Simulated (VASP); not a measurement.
# GaN (Fm-3m) in VASP: notebook

GaN is run at these levels: LDA; tasks: G0W0 quasiparticle levels.

Everything below comes from runs of VASP 6.6.1. Logs are shortened: lines on timing, memory, paths and dates and some standing lists are left out, and cuts for length are marked.

### Step 1. The cell of the first run

The structure is cubic, space group Fm-3m (No. 225). Conventional cell: a = 4.217 Å, b = 4.217 Å, c = 4.217 Å, α = 90.00°, β = 90.00°, γ = 90.00°. Within 2.8 Å of Ga (site symmetry m-3m) lie 6 N at 2.11 Å. Within 2.8 Å of N (site symmetry m-3m) lie 6 Ga at 2.11 Å.

### Step 2. G0W0 quasiparticle levels, LDA

POSCAR reads:

```
GaN
1.0
    0.0000000000      2.1085152350      2.1085152350
    2.1085152350      0.0000000000      2.1085152350
    2.1085152350      2.1085152350      0.0000000000
Ga N
1 1
Direct
    0.0000000000      0.0000000000      0.0000000000
    0.5000000000      0.5000000000      0.5000000000
```

INCAR.step1 reads:

```
PREC = Accurate
ENCUT = 500
EDIFF = 1E-8
ISMEAR = 0
SIGMA = 0.01
LREAL = False
LASPH = True
NELM = 60
ALGO = Normal
LWAVE = True
LCHARG = False
```

INCAR.step2 reads:

```
PREC = Accurate
ENCUT = 500
EDIFF = 1E-8
ISMEAR = 0
SIGMA = 0.01
LREAL = False
LASPH = True
NELM = 1
ALGO = Exact
LWAVE = True
LCHARG = False
NBANDS = 69
LOPTICS = True
ISTART = 1
```

INCAR.step3 reads:

```
PREC = Accurate
ENCUT = 500
EDIFF = 1E-8
ISMEAR = 0
SIGMA = 0.01
LREAL = False
LASPH = True
ALGO = EVGW0
LWAVE = False
LCHARG = False
NELMGW = 1
NBANDS = 69
ENCUTGW = 80.0
NOMEGA = 48
PRECFOCK = Fast
ISTART = 1
NBANDSGW = 17
```

KPOINTS reads:

```
Automatic mesh
0
Gamma
  4 4 4
```

Potentials or basis: VASP PAW LDA potentials, release 64 (Ga_d_GW, N_GW).

On the command line:

```bash
$ cat potpaw_LDA.64/Ga_d_GW/POTCAR potpaw_LDA.64/N_GW/POTCAR > POTCAR
$ cp INCAR.step1 INCAR
$ mpirun -np 1 vasp_std > vasp.out
$ cp INCAR.step2 INCAR
$ mpirun -np 1 vasp_std > vasp.out
$ cp INCAR.step3 INCAR
$ mpirun -np 1 vasp_std > vasp.out
```

OUTCAR:

```text
PREC = Accurate
   ENCUT = 500
   EDIFF = 1E-8
   ISMEAR = 0
   LREAL = False
   LASPH = True
   NELMGW = 1
   ENCUTGW = 80.0
   PRECFOCK = Fast
   ISTART = 1

 ion  position               nearest neighbor table
   1  0.000  0.000  0.000-   2 2.11   2 2.11   2 2.11   2 2.11   2 2.11   2 2.11
   2  0.500  0.500  0.500-   1 2.11   1 2.11   1 2.11   1 2.11   1 2.11   1 2.11

  LATTYP: Found a face centered cubic cell.
 ALAT       =     4.2170304700

  Lattice vectors:

 A1 = (   0.0000000000,   2.1085152350,   2.1085152350)
 A2 = (   2.1085152350,   0.0000000000,   2.1085152350)
 A3 = (   2.1085152350,   2.1085152350,   0.0000000000)

Analysis of symmetry for initial positions (statically):
=====================================================================
 Subroutine PRICEL returns:
 Original cell was already a primitive cell.

 Routine SETGRP: Setting up the symmetry group for a
 face centered cubic supercell.

 Subroutine GETGRP returns: Found 48 space group operations
 (whereof 48 operations were pure point group operations)
 out of a pool of 48 trial point group operations.

The static configuration has the point symmetry O_h .

Analysis of symmetry for dynamics (positions and initial velocities):
=====================================================================
 Subroutine PRICEL returns:
 Original cell was already a primitive cell.

 Routine SETGRP: Setting up the symmetry group for a
 face centered cubic supercell.

 Subroutine GETGRP returns: Found 48 space group operations
 (whereof 48 operations were pure point group operations)
 out of a pool of 48 trial point group operations.

The dynamic configuration has the point symmetry O_h .

 Subroutine INISYM returns: Found 48 space group operations
 (whereof 48 operations are pure point group operations),
 and found     1 'primitive' translations

----------------------------------------------------------------------------------------

                                     Primitive cell

  volume of cell :      18.7482

  direct lattice vectors                    reciprocal lattice vectors
     0.000000000  2.108515235  2.108515235    -0.237133691  0.237133691  0.237133691
     2.108515235  0.000000000  2.108515235     0.237133691 -0.237133691  0.237133691
     2.108515235  2.108515235  0.000000000     0.237133691  0.237133691 -0.237133691

  length of vectors
     2.981890842  2.981890842  2.981890842     0.410727601  0.410727601  0.410727601

  position of ions in fractional coordinates (direct lattice)
     0.000000000  0.000000000  0.000000000
     0.500000000  0.500000000  0.500000000

  ion indices of the primitive-cell ions
   primitive index   ion index
                 1           1
                 2           2

----------------------------------------------------------------------------------------

 KPOINTS: Automatic mesh

Automatic generation of k-mesh.
 Grid dimensions read from file:
 generate k-points for:    4    4    4

 Generating k-lattice:

  Cartesian coordinates                     Fractional coordinates (reciprocal lattice)
    -0.059283423  0.059283423  0.059283423     0.250000000  0.000000000  0.000000000
     0.059283423 -0.059283423  0.059283423     0.000000000  0.250000000  0.000000000
     0.059283423  0.059283423 -0.059283423     0.000000000  0.000000000  0.250000000

  Length of vectors
     0.102681900  0.102681900  0.102681900

  Shift w.r.t. Gamma in fractional coordinates (k-lattice)
     0.000000000  0.000000000  0.000000000

 Subroutine IBZKPT returns following result:
 ===========================================

 Found      8 irreducible k-points:

 Following reciprocal coordinates:
            Coordinates               Weight
  0.000000  0.000000  0.000000      1.000000
  0.250000  0.000000  0.000000      8.000000
  0.500000  0.000000  0.000000      4.000000
  0.250000  0.250000  0.000000      6.000000
  0.500000  0.250000  0.000000     24.000000
 -0.250000  0.250000  0.000000     12.000000
  0.500000  0.500000  0.000000      3.000000
 -0.250000  0.500000  0.250000      6.000000
   k-points           NKPTS =      8   k-points in BZ     NKDIM =     64   number of bands    NBANDS=     69
   number of dos      NEDOS =    301   number of ions     NIONS =      2
   total plane-waves  NPLWV =  13824
   dimension x,y,z NGX =    24 NGY =   24 NGZ =   24
   dimension x,y,z NGXF=    48 NGYF=   48 NGZF=   48
   ions per type =               1   1
   NGX,Y,Z   is equivalent  to a cutoff of  13.38, 13.38, 13.38 a.u.
   NGXF,Y,Z  is equivalent  to a cutoff of  26.76, 26.76, 26.76 a.u.
 SYSTEM =  unknown system
   PREC   = accura    normal or accurate (medium, high low for compatibility)
   ISTART =      1    job   : 0-new  1-cont  2-samecut
   ICHARG =      0    charge: 1-file 2-atom 10-const
   ISPIN  =      1    spin polarized calculation?
   LNONCOLLINEAR =      F non collinear calculations
   LSORBIT =      F    spin-orbit coupling
   LASPH  =      T    aspherical Exc in radial PAW
   ENCUT  =  500.0 eV  36.75 Ry    6.06 a.u.   5.44  5.44  5.44*2*pi/ulx,y,z
   NELM   =     60;   NELMIN=  2; NELMDL=  0     # of ELM steps
   EDIFF  = 0.1E-07   stopping-criterion for ELM
   LREAL  =      F    real-space projection
   EDIFFG = 0.1E-06   stopping-criterion for IOM
   NSW    =      0    number of steps for IOM
   IBRION =     -1    ionic relax: 0-MD 1-quasi-New 2-CG
   NFREE  =      0    steps in history (QN), initial steepest desc. (CG)
   ISIF   =      0    stress and relaxation
   ISYM   =      3    0-nonsym 1-usesym 2-fastsym
   POTIM  = 0.5000    time-step for ionic-motion
   TEBEG  =    0.0;   TEEND  =   0.0 temperature during run
   PSTRESS=    0.0 pullay stress
   NELECT =      18.0000    total number of electrons
   NUPDOWN=      -1.0000    fix difference up-down
   EMIN   =  10.00;   EMAX   =-10.00  energy-range for DOS
   EFERMI =   0.00;   METHOD = LEGACY
   ISMEAR =     0;   SIGMA  =   0.01  broadening in eV -4-tet -1-fermi 0-gaus
   EFERMI_NEDOS =   21; number of points for ismear=-14 and -15
   IALGO  =     38    algorithm
   IMIX   =      4    mixing-type and parameters
     AMIX     =   0.40;   BMIX     =  1.00
     AMIX_MAG =   1.60;   BMIX_MAG =  1.00
  volume/ion in A,a.u.               =       9.37        63.26
  Fermi-wavevector in a.u.,A,eV,Ry     =   1.615024  3.051952 35.488101  2.608302
  Thomas-Fermi vector in A             =   2.709838
   LORBIT       =      0    0 simple, 1 ext, 2 COOP (PROOUT), +10 PAW based schemes
   GGA     = CA    functional components
   LHFCALC =     T    Hartree Fock is set to
   PRECFOCK=fast      Normal, Fast or Accurate (Low or Medium for compatibility)
   ENCUT4O =  -1.0   cutoff for four orbital integrals eV
   NKREDX  =     1    reduce k-point grid by
   NKREDY  =     1    reduce k-point grid by
   NKREDZ  =     1    reduce k-point grid by
   AEXX    =    1.0000 exact exchange contribution
   HFSCREEN=    0.0000 screening length (either q_TF or 0.3 A-1)
   HFSCREENC=   0.0000 screening length for correlation (either q_TF or 0.3 A-1)
   ENCUTFOCK=  -1.0 apply spherical cutoff to Coloumb kernel
   IVDW    =     0    specifies the selected vdW correction
   LEPSILON=     F    determine dielectric tensor
   LRPA    =     F    only Hartree local field effects (RPA)
   LRPAFORCE           =     F    calculate RPA forces
   ENCUTGW             =  80.0    cutoff for response function in eV
   ENCUTGWSOFT         =  64.0    soft cutoff for Coulomb kernel in GW response function in eV
   ENCUTLF             =  -1.0    cutoff for local field effects
   NELMGW              =     1    number of iterations in solving QP/BSE equation
   NELMHF              =     1    number of iterations in the inner HF iteration
   NKREDLFX            =     1    NKREDLFY  =   1   NKREDLFZ  =   1
 non-spin polarized calculation
 Gauss-broadening in eV      SIGMA  =   0.01
  energy-cutoff  :      500.00
  volume of cell :       18.75
 maximum number of plane-waves:       531
 NGX is ok and might be reduce to    24
  NGX = 12; NGY = 12; NGZ = 12
   NGX = 11   NGY = 11   NGZ = 11
 maximum number of plane-waves:        34
 NGX is ok and might be reduce to    10

 QP shifts <psi_nk| G(iteration)W_0 |psi_nk>: iteration 1
 for sc-GW calculations column KS-energies equals QP-energies in previous step
 and V_xc(KS)=  KS-energies - (<T + V_ion + V_H > + <T+V_H+V_ion>^1  + <V_x>^1)

 k-point   1 :       0.0000    0.0000    0.0000
  band No.  KS-energies  QP-energies   sigma(KS)   V_xc(KS)     V^pw_x(r,r')   Z            occupation Imag(sigma)

      1      -9.6906     -10.4307     -15.5951     -14.5559     -24.1874       0.7122       2.0000       1.3954
      2      -6.6885      -9.9510     -26.2408     -21.8099     -34.9189       0.7363       2.0000       0.2522
      3      -6.6885      -9.9510     -26.2408     -21.8099     -34.9189       0.7363       2.0000       0.2522
      4      -6.6885      -9.9510     -26.2408     -21.8099     -34.9189       0.7363       2.0000       0.2522
      5      -6.5873      -9.9583     -26.5762     -22.0059     -35.4103       0.7376       2.0000       0.3026
      6      -6.5873      -9.9583     -26.5762     -22.0059     -35.4103       0.7376       2.0000       0.3026
[... 9 lines left out ...]
     16      23.1315      24.3684     -11.7718     -13.3847      -4.5569       0.7669       0.0000      -0.5704
     17      23.5301      24.0059      -9.1829      -9.7880      -2.5508       0.7864       0.0000      -0.3502

 k-point   2 :       0.2500    0.0000    0.0000
  band No.  KS-energies  QP-energies   sigma(KS)   V_xc(KS)     V^pw_x(r,r')   Z            occupation Imag(sigma)

      1      -8.5008      -9.2301     -15.9666     -14.9300     -24.3365       0.7035       2.0000       1.2473
      2      -6.7289     -10.0070     -26.2554     -21.7980     -35.0467       0.7355       2.0000       0.2993
      3      -6.7289     -10.0070     -26.2554     -21.7980     -35.0467       0.7355       2.0000       0.2993
      4      -6.7222      -9.9271     -25.9926     -21.6373     -34.6558       0.7359       2.0000       0.2715
      5      -6.5572      -9.8783     -26.4840     -21.9845     -35.2284       0.7381       2.0000       0.2686
      6      -6.5572      -9.8783     -26.4840     -21.9845     -35.2284       0.7381       2.0000       0.2686
[... 9 lines left out ...]
     16      25.1938      26.0113     -11.8536     -12.8804      -5.5522       0.7962       0.0000      -0.4468
     17      32.1466      33.0311     -10.5096     -11.6045      -3.2319       0.8078       0.0000      -1.0056

 k-point   3 :       0.5000    0.0000    0.0000
  band No.  KS-energies  QP-energies   sigma(KS)   V_xc(KS)     V^pw_x(r,r')   Z            occupation Imag(sigma)
[... 85 lines left out ...]
      1      -8.2648     -10.4470     -22.3303     -19.2497     -31.3520       0.7084       2.0000       0.6639
      2      -6.8735     -10.0708     -25.8845     -21.5319     -34.5272       0.7346       2.0000       0.2595
      3      -6.4735      -9.8588     -26.7178     -22.1249     -35.5690       0.7371       2.0000       0.3007
      4      -6.3999      -9.7186     -26.6302     -22.1348     -35.3437       0.7382       2.0000       0.2470
      5      -6.3999      -9.7186     -26.6302     -22.1348     -35.3437       0.7382       2.0000       0.2470
      6      -3.3303      -5.1623     -22.1343     -19.6756     -30.0208       0.7451       2.0000       0.5730
[... 9 lines left out ...]
     16      34.8558      36.2859     -13.3762     -15.0768      -6.6107       0.8409       0.0000      -1.2161
     17      36.7943      37.9968      -9.9278     -11.4078      -2.7111       0.8126       0.0000      -1.0899

 k-point   8 :      -0.2500    0.5000    0.2500
  band No.  KS-energies  QP-energies   sigma(KS)   V_xc(KS)     V^pw_x(r,r')   Z            occupation Imag(sigma)

      1      -7.9359     -10.2355     -22.7920     -19.5682     -31.7700       0.7133       2.0000       0.6228
      2      -6.6806      -9.9101     -26.0982     -21.7129     -34.7599       0.7364       2.0000       0.2616
      3      -6.6806      -9.9101     -26.0982     -21.7129     -34.7599       0.7364       2.0000       0.2616
      4      -6.6596      -9.9500     -26.3413     -21.8636     -35.2012       0.7348       2.0000       0.3249
      5      -6.3998      -9.7206     -26.6313     -22.1350     -35.3457       0.7386       2.0000       0.2467
      6      -3.5365      -5.2770     -21.8636     -19.5154     -29.8414       0.7412       2.0000       0.6021
[... 9 lines left out ...]
     16      34.7766      36.1690     -13.1500     -14.8060      -5.9374       0.8408       0.0000      -1.4424
     17      37.1124      38.7359     -12.8491     -14.8254      -4.6706       0.8215       0.0000      -1.8737
```

Wall time 62 s (1 thread of Intel Xeon 8259CL, shared host); peak memory 0.18 GiB.

Results:

```yaml
Band_gap_on_the_k_mesh_mean-field_level: 0.54 eV, indirect (least direct gap 2.88 eV)
Quasiparticle_gap: 1.55 eV
Least_direct_quasiparticle_gap: 3.65 eV
```

Caveat: the k points lie up to 0.65 Å⁻¹ apart; screening cutoff and mesh are small and nothing is extrapolated, so the quasiparticle values aren't converged. A k mesh can miss the band edges.

(Part 1 of 2 ends here.)

Checking the settings:

There is a warning in the output of one of the VASP runs behind these results (GaN, GW on LDA, 4×4×4 mesh):

```
Automatic setting of frequency mesh for GW failed. Frequency mesh
properly not suitable for determining QP energies. Consider
increasing number of kpoints.
```

The frequency grid, with NOMEGA = 48 and OMEGAMAX left to VASP, is too coarse for a Kohn–Sham gap of 0.54 eV. The warning speaks of k-points, but it appears when OMEGAMAX/NOMEGA is more than about half the Kohn–Sham gap, and a denser frequency grid ends it on the same k mesh.

So the calculation was run again with these lines in the INCAR, all else as before:

```
NOMEGA = 128
OMEGAMAX = 30
```

The warning no longer appears. A third run, with NOMEGA = 224, tests whether that is enough.

|  | first run | second run | third run |
| --- | --- | --- | --- |
| quasiparticle gap (eV) | 1.55 | 1.57 | 1.56 |
| least direct quasiparticle gap (eV) | 3.65 | 3.62 | 3.63 |

Here the coarse grid did little harm: the three values of the gap lie within 0.02 eV, and those of the direct gap within 0.03 eV. That could only be known by checking. The k mesh, the bands and the response cutoff are unchanged, so this says nothing about their convergence.

All runs used VASP 6.6.1, the later ones in a build with local bug fixes that don't change this comparison. The second took 27 s on one core of an Intel Xeon 6975P-C, on a shared host.
